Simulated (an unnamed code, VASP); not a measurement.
# Cross-check of TeMoS between VASP and the unnamed code, part 3 of 3

Wanted: the spread between two codes on one cell, functional and k mesh. The cell is taken from a series of runs on this material, whose earlier steps may have relaxed, scaled, displaced or heated it; both programs get it as it stands.

VASP 6.6.1 and the unnamed code.

So far: VASP: zone-centre phonons, PBEsol, pair 1; the unnamed code: zone-centre phonons, PBEsol, pair 1; Differences; the unnamed code: zone-centre phonons, PBEsol, pair 2; VASP: zone-centre phonons, PBEsol, pair 2; Comparison.

## 8. VASP: zone-centre phonons, PBEsol, pair 3

Level of this step: PBEsol, no spin polarisation; plane waves and PAW (Mo_sv, S, Te) (VASP).

Second derivatives magnify differences that forces hide, and they need a tight electronic threshold.

The input, INCAR:

```
SYSTEM = TeMoS
PREC = Accurate
ENCUT = 500
EDIFF = 1E-08
NELM = 120
ISMEAR = 0
SIGMA = 0.01
LREAL = .FALSE.
ALGO = Normal
GGA = PS
NBANDS = 19
LASPH = .TRUE.
LORBIT = 11
LWAVE = .FALSE.
LCHARG = .FALSE.
ISIF = 2
LDIPOL = .TRUE.
IDIPOL = 3
DIPOL = 0.5 0.5 0.328
LVHAR = .TRUE.
IBRION = 8
GGA_COMPAT = .FALSE.
EFERMI = MIDGAP
NELMDL = -8
KPAR = 2
```

The input, POSCAR:

```
TeMoS
1.0
    3.3143230745      0.0000000000      0.0000000000
   -1.6571615372      2.8989908586      0.0000000000
    0.0000000000      0.0000000000     30.4000000000
Mo S Te
1 1 1
Direct
    0.3338011074      0.6676022147      0.3325376558
    0.6664026691      0.3328053382      0.3806599342
    0.6664628902      0.3329257804      0.2703550416
```

The input, KPOINTS:

```
Automatic mesh
0
Gamma
9 9 1
0 0 0
```

PAW data sets: Mo_sv, S and Te (PBE family, release 64).

The run is started by

```
> mpirun -np 2 vasp_std
```

Numbers of over 12 decimals in the logs are rounded to 6 here.

The program printed:

```text
[... set-up lines as in an earlier step ...]
 entering main loop
       N       E                     dE             d eps       ncg     rms          rms(c)
DAV:   1     0.136384588445E+03    0.13638E+03   -0.12261E+04  1350   0.977E+02
DAV:   2    -0.104009391698E+02   -0.14679E+03   -0.14342E+03  1341   0.201E+02
DAV:   3    -0.223327855791E+02   -0.11932E+02   -0.11864E+02  1325   0.518E+01
DAV:   4    -0.225229985977E+02   -0.19021E+00   -0.18974E+00  1423   0.712E+00
[...]
DAV:  30    -0.213193196491E+02   -0.12095E-06   -0.74866E-11   790   0.127E-04    0.450E-05
DAV:  31    -0.213193197214E+02   -0.72303E-07    0.21160E-10   813   0.689E-05    0.618E-05
DAV:  32    -0.213193197284E+02   -0.69995E-08    0.77845E-10   684   0.307E-05
   1 F= -.21319320E+02 E0= -.21319320E+02  d E =0.000000E+00
 Linear response reoptimize wavefunctions to high precision
DAV:   1    -0.213193197349E+02   -0.65484E-08    0.79810E-10   681   0.187E-05
DAV:   2    -0.213193197349E+02    0.47294E-10    0.81827E-10   667   0.570E-06
 Linear response DOF=           9
 Linear response progress:
[...]
RMM:   9    -0.343316354249E-01    0.17318E-06    0.15015E-08  1738   0.159E-04    0.603E-05
RMM:  10    -0.343315702158E-01    0.65209E-07    0.50947E-09  1794   0.425E-05    0.972E-06
RMM:  11    -0.343315617910E-01    0.84248E-08    0.49240E-10  1699   0.131E-05    0.527E-06
 first order change of Fermi-energy  -0.13780E-01
 force on displaced ion       3 direction 2 :  -0.000  -6.735  -0.090
 Linear response progress:
  Degree of freedom:   9/  9
       N       E                     dE             d eps       ncg     rms          rms(c)
RMM:   1    -0.112006650822E+00   -0.11201E+00   -0.32116E-02  2388   0.160E+00
RMM:   2    -0.897583669621E-01    0.22248E-01   -0.13933E-02  1649   0.548E-01    0.304E-01
RMM:   3    -0.856717140696E-01    0.40867E-02   -0.17811E-02  1717   0.418E-01    0.225E-01
RMM:   4    -0.836770910918E-01    0.19946E-02   -0.15509E-03  1473   0.190E-01    0.156E-01
[...]
RMM:  19    -0.840927527533E-01    0.49639E-06    0.66600E-09  1692   0.605E-05    0.820E-06
RMM:  20    -0.840926629498E-01    0.89804E-07    0.52553E-09  1719   0.225E-05    0.308E-06
RMM:  21    -0.840926544100E-01    0.85398E-08    0.12643E-08  1636   0.141E-05    0.216E-06
 first order change of Fermi-energy  -0.14404E+01
 force on displaced ion       3 direction 3 :  -0.000  -0.094  -6.593
 Linear response finished
```

Hardware: 2 MPI ranks of Intel Xeon Platinum 8375C at 2.90GHz (Ice Lake), shared host.

Parts of OUTCAR (step 8):

```text
  Total       -0.1139015     -0.6412249      0.0435556     -0.0000000      0.0004095      0.0000000
  in kB       -0.6247766     -3.5172701      0.2389128     -0.0000000      0.0022461      0.0000000
  external PRESSURE =      -1.3010446 kB  Pullay stress =       0.0000000 kB

 POSITION                                       TOTAL-FORCE (eV/Angst)
 -----------------------------------------------------------------------------------
      0.00000      1.93537     10.10914         0.000000      0.000147      0.022674
      1.65716      0.96480     11.57206         0.000000      0.000107      0.004800
      1.65716      0.96515      8.21879        -0.000000     -0.000254     -0.027474
 -----------------------------------------------------------------------------------
    total drift:                               -0.000000     -0.000106     -0.000363

[... 1 part as in an earlier step ...]

[... 1 further part left out ...]
```

## 9. The unnamed code: zone-centre phonons, PBEsol, pair 3

The same cell, functional and mesh now go to the unnamed code, which takes its cutoff from its data sets.

The cell is taken from a series of runs on this material, whose earlier steps may have relaxed, scaled, displaced or heated it; both programs get it as it stands.

The input, input.yaml:

```yaml
crystal:
  lattice:
    - [3.3143230745, 0.0, 0.0]
    - [-1.6571615372, 2.8989908586, 0.0]
    - [0.0, 0.0, 30.4]
  atoms:
    - { symbol: Mo, position: [0.3338011074, 0.6676022147, 0.3325376558] }
    - { symbol: S, position: [0.6664026691, 0.3328053382, 0.3806599342] }
    - { symbol: Te, position: [0.6664628902, 0.3329257804, 0.2703550416] }
  periodic: [true, true, false]
kpoints:
  mp_grid: { grid: [9, 9, 1] }
hamiltonian:
  xc: pbesol
  pseudopotentials: { kind: paw, paw: { folder: soft_1 }, xc_functional: pbe }
scf:
  occupations: { method: fixed }
output:
  eigenvalues: true
phonons:
  method: dfpt
```

The run is started by

```
> dft run input.yaml --threads 4 --pin off --max-ram 16384MiB --backend cpu --events-out ev --progress --plain --runs-dir out
```

The program printed:

```text
[...]
Crystal: 3 atoms, lattice volume = 292.089 Å³
Basis set: ecut = 420 eV, 5793 PW (Γ), exchange–correlation on 48×48×432 points (8 copies of the dense FFT grid, shifted against one another)
Bands: 22, of which v1, the nominal top of the filled ones, is band 18 counted from 1 (17 counted from 0)
Symmetry: 2 space group operations
k-points: 25 of 81 (time reversal used)
[...]
k-point 2: bands = [... 14 lower, -7.8546, -6.9785, -6.3918, -5.7213, -3.7222, -2.8210, -2.6402, -1.6167]
  k-point 24: bands = [... 14 lower, -8.5033, -7.8139, -6.8417, -5.8561, -3.9672, -3.2482, -2.6057, -1.4793]
  ° read free of the cell's end (the report's vacuum.weakly_bound_levels)
[...]
ASR residual: 9.105e-5 → 0.000e0 eV/Å²; symmetrization residual: 1.440e-5 eV/Å²
  ASR residual per site (eV/Å²): 9.10e-5 2.59e-5 3.15e-5
  Γ frequencies (cm⁻¹): 0.00 0.00 0.00 161.83 162.27 231.89 333.54 335.73 414.44
[...]
[key lines of the parts left out:]
SCF converged after 15 iterations
Free energy (F): -12685.630278 eV
Fermi energy:    -5.178475 eV
```

Run time: 25 s. Hardware: 4 threads of Intel Xeon 6975P-C (Granite Rapids), shared host; peak memory 1.1 GiB.

## 10. Differences

What differs besides the data sets and the points named for the pairs above, as far as they apply: the data sets hold 36 valence electrons in the unnamed code (on its PAW soft_1 files) and 26 in VASP. Total energies have different zeros and are not compared.

Both answers:

```csv
quantity,unnamed code,VASP,difference
frequency 1 of the sorted lists (cm⁻¹),0.0,-150.7,+150.7
```

That frequency is where the two lists differ most. Here are all the zone-centre modes by rising frequency (cm⁻¹; imaginary ones negative). Three are rigid translations and should lie at zero:

| program | modes |
| --- | --- |
| unnamed code | 0.0, 0.0, 0.0, 161.8, 162.3, 231.9, 333.5, 335.7, 414.4 |
| VASP | -150.7, -0.2, -0.1, 161.9, 162.3, 263.0, 333.3, 335.4, 442.9 |

Not compared: the zone-centre modes one by one (VASP has an acoustic mode far from zero). Where the cell holds vacuum, a pressure given here is an average over it and none of the material.

## 11. Summary of results

```json
{
  "difference in frequency 1 of the sorted lists (zone-centre phonons, PBEsol, pair 1)": "151 cm⁻¹",
  "difference in frequency 1 of the sorted lists (zone-centre phonons, PBEsol, pair 2)": "151 cm⁻¹",
  "difference in frequency 1 of the sorted lists (zone-centre phonons, PBEsol, pair 3)": "151 cm⁻¹"
}
```

In words: The difference in frequency 1 of the sorted lists is 151 cm⁻¹ (zone-centre phonons, PBEsol, pair 1). The data sets hold unlike numbers of valence electrons (36 in the unnamed code and 26 in VASP), so part of the differences may come from the potentials. What causes the difference of the zone-centre phonons, PBEsol, pair 1 pair stays open here. What causes the difference of the zone-centre phonons, PBEsol, pair 2 pair stays open here. What causes the difference of the zone-centre phonons, PBEsol, pair 3 pair stays open here. Such differences can come from data sets, numerical settings and the points named under the comparisons, not from the functional's error against experiment.

## Rerun: the dipole correction in a response run

Step 2, named below, is in an earlier part.

The input of VASP's phonon run in step 2 combines linear response (IBRION = 8) with the dipole correction (LDIPOL). VASP doesn't warn of that, but in this version the combination can spoil the modes that move atoms along the normal. The modes show it: a free slab can be moved in any direction at no cost, so three of them must be zero, yet only two lie within 10 cm⁻¹ of zero.

The rerun leaves the dipole correction out. Changes to INCAR:

```diff
-LDIPOL = .TRUE.
-IDIPOL = 3
-DIPOL = 0.5 0.5 0.328
-LVHAR = .TRUE.
-KPAR = 2
+KPAR = 4
```

KPAR shares the k points among the ranks. Before and after:

| run | LDIPOL |
| --- | --- |
| first run | on |
| rerun | off |
| finite displacements | on |

The modes in cm⁻¹, with imaginary ones negative and each column sorted, so that a row need not be the same vibration throughout:

| no. | first run | rerun | finite displacements |
| --- | --- | --- | --- |
| 1 | -151.4 | -0.2 | -0.1 |
| 2 | -0.2 | -0.2 | -0.1 |
| 3 | -0.2 | 0.0 | 0.0 |
| 4 | 162.2 | 162.2 | 162.2 |
| 5 | 162.2 | 162.2 | 162.2 |
| 6 | 263.2 | 232.8 | 232.7 |
| 7 | 336.5 | 336.5 | 336.5 |
| 8 | 336.5 | 336.5 | 336.5 |
| 9 | 445.4 | 417.1 | 417.0 |

Finite displacements (IBRION = 6) are an independent check, and do work with the dipole correction. Row by row, the rerun and that check differ by at most 0.1 cm⁻¹. The first run was on 2 MPI ranks of Intel Xeon Platinum 8375C at 2.90GHz (Ice Lake), shared host. The new runs used another build of VASP 6.6.1, on 4 MPI ranks of AMD EPYC (Zen 4) in a virtual machine, shared host.

Other runs of this study shared this setting, and were rerun too (modes are numbered from the lowest):

| run | quantity | first | rerun |
| --- | --- | --- | --- |
| PBEsol phonon run, first cell vector 3.347 Å | mode 1 (cm⁻¹) | -150.7 | -0.1 |
|  | mode 6 (cm⁻¹) | 263.0 | 232.9 |
| PBEsol phonon run, first cell vector 3.314 Å (step 8) | mode 1 (cm⁻¹) | -150.7 | -0.1 |
|  | mode 6 (cm⁻¹) | 263.0 | 232.9 |

Row by row, the first run and the rerun differ most at no. 1 (-151.4 against -0.2 cm⁻¹), no. 6 (263.2 against 232.8 cm⁻¹) and no. 9 (445.4 against 417.1 cm⁻¹). These values supersede the first ones. Other numbers and conclusions above still rest on the first settings, and may be off too.

[Lines on the potential files, build, host, timing and source positions are cut from VASP's logs without a mark.]

[Logs are printed without paths, hosts, clocks, repeated set-up lines and the standing remarks that a program may print on its own settings, such as how far it seeks lower states.]

[Hosts, paths, dates, database ids (printed as entryN), source tags and the programs' standing remarks are cut or masked in the printed files.]

[VASP runs that did not converge can be left out without a line of their own.]
